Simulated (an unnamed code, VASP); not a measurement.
# Cross-check of SnSe2 between VASP and the unnamed code

Aim: how closely do two programs agree when they are given the same cell, functional and k mesh? The cell is taken from a series of runs on this material, whose earlier steps may have relaxed, scaled, displaced or heated it; both programs get it as it stands. Other levels of theory on this material are compared in a session of their own.

Program: the unnamed code. Level of theory: plane waves, with VASP 6.6.1 beside it; LDA. Results are calculated unless marked as measured.

## 1. Starting point

The cell holds 3 atoms: 1 Sn and 2 Se. Cell: a = 3.770 Å, b = 3.770 Å, c = 29.927 Å, α = 90.0°, β = 90.0°, γ = 120.0°. Vacuum lies along c.

Coordinates:

```cif
data_structure
_symmetry_space_group_name_H-M 'P 1'
_symmetry_Int_Tables_number 1
_cell_length_a 3.7695
_cell_length_b 3.7695
_cell_length_c 29.9272
_cell_angle_alpha 90.000
_cell_angle_beta 90.000
_cell_angle_gamma 120.000
_cell_volume 368.27
loop_
_atom_site_label
_atom_site_type_symbol
_atom_site_fract_x
_atom_site_fract_y
_atom_site_fract_z
_atom_site_occupancy
Sn1 Sn 0.00000 0.00000 0.33414 1
Se2 Se 0.33333 0.66667 0.38689 1
Se3 Se 0.66667 0.33333 0.28140 1
```

## 2. The unnamed code: zone-centre phonons, LDA

The unnamed code runs on its default PAW (the set named soft_2) files.

Second derivatives magnify differences that forces hide, and they need a tight electronic threshold.

File input.yaml:

```yaml
crystal:
  lattice:
    - [3.7695304131, 0.0, 0.0]
    - [-1.8847652065, 3.2645090981, 0.0]
    - [0.0, 0.0, 29.9272]
  atoms:
    - { symbol: Sn, position: [0.0, 0.0, 0.3341441899] }
    - { symbol: Se, position: [0.3333333333, 0.6666666667, 0.386885304] }
    - { symbol: Se, position: [0.6666666667, 0.3333333333, 0.2814030758] }
  periodic: [true, true, false]
kpoints:
  mp_grid: { grid: [9, 9, 1] }
hamiltonian:
  xc: lda
scf:
  occupations: { method: fixed }
output:
  eigenvalues: true
phonons:
  method: dfpt
  dielectric: true
```

Started as:

```sh
> dft run input.yaml --threads 2 --pin off --max-ram 5120MiB --backend cpu --events-out ev --progress --plain --runs-dir out
```

Numbers of over 12 decimals in the logs are rounded to 6 here.

Log:

```text
Warning: phonons.dielectric: true without phonons.rigid_motions: the static dielectric tensor ε⁰ will be withheld (ε∞, Z* and the rows of modes are given); for a crystal or a slab, whose only rigid motions are the translations, set phonons.rigid_motions: translations
Warning: crystal.symmetry: narrowed to the stabiliser of the run's FFT grids — unitary ops 12 → 6. A phonons.method: dfpt run fills in the rows of the dynamical matrix that it does not solve by its symmetry operations, which is exact only for operations that map its FFT grids onto themselves: filled in by any other, the frequencies could depend on the order in which like atoms are typed, or, by more than the grids' own error, on where the crystal sits among the grids' points. Excluded: 6 operations. The run can therefore solve more perturbations, solve them on more k-points, or both, and cost more. [rest of the remark cut]
Engine: dft, aarch64-unknown-linux-gnu
Pseudopotentials: kind: paw
Pseudopotential: Sn, paw, valence charge 14, recommended cutoff 420 eV (normal), Sn.paw
Pseudopotential: Se, paw, valence charge 16, recommended cutoff 420 eV (normal), Se.paw
Functional definition: SPW92
  exchange = slater_x
  correlation = pw_c
Crystal: 3 atoms, lattice volume = 368.274 Å³
Basis set: ecut = 420 eV, 7253 PW (Γ), exchange–correlation on 54×54×432 points (8 copies of the dense FFT grid, shifted against one another)
Bands: 28, of which v1, the nominal top of the filled ones, is band 23 counted from 1 (22 counted from 0)
Symmetry: 12 space group operations
k-points: 25 of 81 (irreducible under 2 space group operations, time reversal used)
Non-local potential: Sn, projectors of the file, l = 0: 2, l = 1: 2, l = 2: 2, l = 3: 2
Non-local potential: Se, projectors of the file, l = 0: 2, l = 1: 2, l = 2: 3, l = 3: 1
PAW form: soft (Blöchl's): semilocal exchange-correlation on the pseudo side does not see the compensation charge
PAW frozen core: Sn, regenerated for the run's functional, and the local potential with it (the file was generated under x = pbe(κ = 0.804, μ = 0.219515), c = pbe(β = 0.066725))
PAW frozen core: Se, regenerated for the run's functional, and the local potential with it (the file was generated under x = pbe(κ = 0.804, μ = 0.219515), c = pbe(β = 0.066725))
PAW one-centre angular grid: Sn, 590 points (default); XC on 64 Gauss nodes
PAW one-centre angular grid: Se, 590 points (default); XC on 64 Gauss nodes
Initial density: superposition of atomic densities (neutral atoms: chi_scale 0, normalization atom), corrected by the library's trained network
Initial wavefunctions: pseudopotential atomic-orbital guess
Functional: x = slater, c = lda
SCF iter   1: F=—  HF=-16646.869889 eV  |F-HF|=—  |Δ(HF+E_count)|=         —  Δρ=2.66e-3  dr2=1.35e-2  ethr=1.77e-3  ⟨swp⟩=7.3  Hψ=3161  notcnv=0  defer=69
preconditioner: auto → Resta (q_TF=auto, 1.929 Å⁻¹)  ε∞=1.6  [insulator: Δε(μ)=0.732 eV  Ē_g=10.018 eV  n_scr=24 (ndim 8)  ℏωp=7.7 eV  f_vac=0.773  ε∞_Penn≈1.6  vacuum switching on, ρ_ref=7.3e-3 e/Å³]
SCF iter   2: F=—  HF=-16646.863750 eV  |F-HF|=—  |Δ(HF+E_count)|=   6.14e-3  Δρ=1.10e-3  dr2=2.10e-3  ethr=2.94e-5  ⟨swp⟩=4.6  Hψ=1568  notcnv=0  defer=74
SCF iter   3: F=—  HF=-16646.863910 eV  |F-HF|=—  |Δ(HF+E_count)|=   1.60e-4  Δρ=1.97e-4  dr2=1.26e-4  ethr=4.57e-6  ⟨swp⟩=3.0  Hψ=1243  notcnv=0  defer=74
SCF iter   4: F=—  HF=-16646.863953 eV  |F-HF|=—  |Δ(HF+E_count)|=   4.32e-5  Δρ=5.98e-5  dr2=5.04e-5  ethr=2.74e-7  ⟨swp⟩=3.1  Hψ=1222  notcnv=0  defer=74
SCF iter   5: F=—  HF=-16646.863944 eV  |F-HF|=—  |Δ(HF+E_count)|=   9.02e-6  Δρ=1.38e-5  dr2=1.74e-6  ethr=1.09e-7  ⟨swp⟩=3.3  Hψ=1100  notcnv=0  defer=74
SCF iter   6: F=—  HF=-16646.863988 eV  |F-HF|=—  |Δ(HF+E_count)|=   4.41e-5  Δρ=4.52e-6  dr2=1.19e-7  ethr=3.78e-9  ⟨swp⟩=3.6  Hψ=1444  notcnv=0  defer=74
SCF iter   7: F=—  HF=-16646.863988 eV  |F-HF|=—  |Δ(HF+E_count)|=   1.56e-7  Δρ=1.12e-6  dr2=4.95e-9  ethr=2.59e-10  ⟨swp⟩=3.7  Hψ=1511  notcnv=0  defer=73
SCF iter   8: F=—  HF=-16646.863988 eV  |F-HF|=—  |Δ(HF+E_count)|=   3.73e-8  Δρ=2.08e-7  dr2=1.27e-10  ethr=1.08e-11  ⟨swp⟩=3.3  Hψ=1547  notcnv=0  defer=73
SCF iter   9: F=-16646.863988 eV  HF=-16646.863988 eV  |F-HF|=1.38e-10  |Δ(HF+E_count)|=   2.31e-9  Δρ=7.06e-8  dr2=1.96e-11  ethr=1.00e-12  ⟨swp⟩=27.3  Hψ=6692  notcnv=0
SCF 1 converged in 9 iterations: F = -16646.863988 eV  dr2 = 1.96e-11
  greatest PAW one-centre occupation: 1.000 electrons in one spin orbital (limit 2), on the Se atom at site 2 (counted from 0), in its partial waves of l = 2
NSCF: frozen V_eff on 2 k-points
DFPT response loops at Γ: preconditioner auto → none (the input reference at scf.mixing.eps_inf says where Resta's filter doesn't serve); β = 0.50; Broyden in place of MSR1
── the response to a field inside a basis, on 12×12×1 k-points: an SCF that follows is theirs, and a resumed run solves both again ──
Bands: 24, of which v1, the nominal top of the filled ones, is band 23 counted from 1 (22 counted from 0)
k-points: 42 of 144 (irreducible under 2 space group operations, time reversal used)
Initial density: handed on by an earlier stage of this run
Initial wavefunctions: pseudopotential atomic-orbital guess (no wavefunctions were taken with the density)
Eigensolver: Dense (42 Hₖ)
SCF iter   1: F=—  HF=-16646.855434 eV  |F-HF|=—  |Δ(HF+E_count)|=         —  Δρ=5.64e-5  dr2=5.33e-6  ethr=1.00e-1
preconditioner: auto → Resta (q_TF=auto, 1.929 Å⁻¹)  ε∞=2.3  [insulator: Δε(μ)=0.713 eV  Ē_g=6.864 eV  n_scr=24 (ndim 8)  ℏωp=7.7 eV  f_vac=0.771  ε∞_Penn≈2.3  vacuum switching on, ρ_ref=3.4e-3 e/Å³]
SCF iter   2: F=—  HF=-16646.855433 eV  |F-HF|=—  |Δ(HF+E_count)|=   3.87e-7  Δρ=2.90e-5  dr2=1.46e-6  ethr=1.16e-8
SCF iter   3: F=—  HF=-16646.855434 eV  |F-HF|=—  |Δ(HF+E_count)|=   3.22e-7  Δρ=8.73e-6  dr2=2.26e-7  ethr=3.18e-9
SCF iter   4: F=-16646.855434 eV  HF=-16646.855434 eV  |F-HF|=1.74e-8  |Δ(HF+E_count)|=   1.93e-8  Δρ=1.29e-6  dr2=8.46e-9  ethr=4.91e-10
SCF 1 converged in 4 iterations: F = -16646.855434 eV  dr2 = 8.46e-9
DFPT response loops at Γ: mixed as the last ones told, above
SCF converged after 9 iterations
Free energy (F): -16646.863988 eV
Harris-Foulkes:  -16646.863988 eV  (|F-HF|=1.38e-10)
Internal energy: -16646.863988 eV  (E = F + TS)
E sigma→0 (E₀):  -16646.863988 eV
Fermi energy:    -6.117135 eV
--- Per-component energies (eV) ---
  E_band       = -1513.328083
  E_kinetic    = 427.966886
  E_local      = -97030.297086  (includes V_loc(G=0)·N_el)
  E_nonlocal   = -1205.027536
  E_hartree    = 48261.948689
  E_xc         = -585.068289
  E_vxc        = -294.555136  (∫ρ·V_xc dr)
  E_paw        = -7653.390899  (= ΣΔE_a)
  E_vpaw       = 64.688843  (= ΣTr[D̂ρ^β])
  E_aug_tail   = -0.001246  (compensation charges beyond the density's cutoff)
  E_ewald      = 41132.145870
  E_core_change = 4.859623  (= ΣΔE_core)
  E_smearing   = -0.000000  (= −TS)
  E_closure    = -0.000000  (closes the sum)
  Σ components = -16646.863988   (vs F -16646.863988, Δ=0.00e0)
--- Band table (eV; the first three rows and the last of 25) ---
  k-point 0: bands = [... 19 lower, -6.6265, -6.6265, -6.1919, -6.1919, -4.5211, -3.1052, -1.5171, -1.5171, ... 1 higher]
  k-point 1: bands = [... 19 lower, -7.3539, -7.0165, -6.8647, -6.1171, -3.9182, -2.4556, -1.6574 (-1.6574°), -1.2192, ... 1 higher]
  k-point 2: bands = [... 19 lower, -7.9709, -7.6399, -7.1392, -6.1985, -4.0957, -2.1568, -0.7326 (-0.7326°), -0.6618, ... 1 higher]
  k-point 24: bands = [... 19 lower, -9.4919, -8.3873, -7.5041, -6.6614, -4.0914, -1.5046, -0.6196, -0.0849, ... 1 higher]
  ° read free of the cell's end (the report's vacuum.weakly_bound_levels)
--- Phonons (Γ-DFPT): 6 representative perturbations + reference, on 25 of 81 k-points (Σ response iterations 22) ---
  ASR residual: 2.190e-4 → 0.000e0 eV/Å²; symmetrization residual: 9.367e-5 eV/Å²
  The last average, over the group as it would stand without the narrowing to the FFT grids, took up to 5.639e-6 eV/Å² of the zone centre's force constants
  ASR residual per site (eV/Å²): 2.19e-4 3.91e-5 2.19e-5
  Γ frequencies (cm⁻¹): 0.00 0.00 0.00 110.87 110.87 150.22 150.22 187.84 261.49
  ε∞ (high-frequency dielectric tensor):
        3.140078    -0.000000    -0.000000
       -0.000000     3.140078     0.000000
       -0.000000     0.000000     1.176747
  α∞ (the layer's polarisability for a field applied outside it; Å, Gaussian; ε∞ is over the cell's 29.927 Å):
        5.096662    -0.000000    -0.000000
       -0.000000     5.096662     0.000000
       -0.000000     0.000000     0.420929
  ε⁰ (static dielectric tensor): not given — the deck does not say what the cell's rigid motions are, and on a molecule in a box or a wire the rigid rotations would enter the sum over the modes at Γ. For a crystal or a slab, whose only rigid motions are the translations, set phonons.rigid_motions: translations.
  Born effective charges Z* (e; rows j = field, columns β = displacement):
    site 0:
         4.89515    0.00000   -0.00000
         0.00000    4.89515    0.00000
        -0.00000    0.00000    0.28183
    site 1:
        -2.44758   -0.00000    0.00000
        -0.00000   -2.44758   -0.00000
         0.00000   -0.00000   -0.14091
    site 2:
        -2.44758   -0.00000    0.00000
        -0.00000   -2.44758   -0.00000
         0.00000   -0.00000   -0.14091
  Z* charge neutrality: 6.840e-3 e pre-enforcement
  solved inside a basis spanned on kpoints, on 12×12×1 k-points, its susceptibility summed on 16×16×1: ε∞ is read to err by 1.1e-2, Z* by 4.1e-2 e (field_mesh: kpoints solves on kpoints); Z* is corrected for what the basis lacks
  optical modes at Γ without the LO–TO term, one row a degenerate level:
      ω (cm⁻¹)  modes    IR ((D/Å)²/amu)
        110.87      2             0.0000
        150.22      2            16.3145
        187.84      1             0.0000
        261.49      1             0.0270
```

Run time: 3.7 min. Hardware: 2 threads of Arm Neoverse V1, shared host; peak memory 1.7 GiB.

Reading the cycles: dr2 is the Hartree energy of the density residual (eV), the measure of convergence; HF is the Harris–Foulkes estimate of the energy, which meets the free energy F at convergence.

[end of part 1 of 3]

[Lines on the potential files, build, host, timing and source positions are cut from VASP's logs without a mark.]

[Logs are printed without paths, hosts, clocks, repeated set-up lines and the standing remarks that a program may print on its own settings, such as how far it seeks lower states.]

[Hosts, paths, dates, database ids (printed as entryN), source tags and the programs' standing remarks are cut or masked in the printed files.]

[VASP runs that did not converge can be left out without a line of their own.]
